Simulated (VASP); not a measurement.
Input of a VASP 6.6.1 run:

INCAR

```
  PREC = Accurate
  ENCUT = 520
  EDIFF = 1E-6
  ISMEAR = -1
  SIGMA = 0.1
  LREAL = F
  LASPH = T
  NELM = 60
  ALGO = Normal
  ISIF = 2
  LWAVE = F
  LCHARG = F
  LDIPOL = T
  IDIPOL = 3
  DIPOL = 0.5 0.5 0.500
  GGA = CA
  NBANDS = 13
```

Contents of KPOINTS:

```
regular mesh
0
Gamma
  4 5 1
```

File POSCAR:

```
LiMg
1.0
    4.8300003491      0.0000000000      0.0000000000
    0.0000000000      3.4153260000      0.0000000000
    0.0000000000      0.0000000000      8.4150001746
Li Mg
2 2
Direct
    0.0000000000      0.0000000000      0.3565062315
    0.5000000000      0.0000000000      0.6434937685
    0.5000000000      0.5000000000      0.3565062315
    0.0000000000      0.5000000000      0.6434937685
```

Potentials or basis: VASP PAW LDA potentials, release 64 (Li_sv, Mg).

Launch:

```console
$ cat potpaw_LDA.64/Li_sv/POTCAR potpaw_LDA.64/Mg/POTCAR > POTCAR
$ mpirun -np 1 vasp_std > vasp.out
```

Problem. Predict the band gap on the k mesh.

Solution. Zero (band 5 reaches -0.16 eV, above the bottom of band 6 at -0.87 eV).

Problem. What does it give for the largest force?

Solution. 0.149 eV/Å.

Forces on the atoms (eV/Å):
```
Li   0.000  0.000 -0.012
Li   0.000  0.000  0.012
Mg   0.000  0.000  0.149
Mg   0.000  0.000 -0.149
```

Caveat: the k points lie up to 0.37 Å⁻¹ apart.

The LDA single point behind this (4 atoms in its input) took 8.6 s on one MPI rank of Intel Xeon 6975P-C. The host was shared with other jobs, which can slow a run.

Follow-up:

The output of the VASP run above holds a warning:

```
The minimum charge density times volume of the cell along the axis
of the dipole correction is larger 1E-1, which could mean that your
workfunction is not accurate as there is no field free region in
your cell. Please consider either increasing the size of your cell
along the dipole correction (vacuum dimension) or perhaps
increasing the precision of your calculation.
```

The vacuum is too thin. The density hasn't died away where the dipole correction puts its step in the potential, so the correction isn't reliable.

The run was repeated with 8 Å more vacuum around the slab, and nothing else changed.

The warning no longer appears.

|  | first run | second run |
| --- | --- | --- |
| energy per atom, σ → 0 (eV) | -1.5950 | -1.6267 |
| largest force on an atom (eV/Å) | 0.149 | 0.206 |

With the change the energy per atom falls by 0.0317 eV and the largest force rises by 0.057 eV/Å. As far as this setting goes, the second run's values are the better ones. The other settings are as before, and weren't tested.

Both runs used VASP 6.6.1, the later one in a build with local bug fixes that don't change this comparison. The second took 14 s on one core of an Intel Xeon 6975P-C, on a shared host.
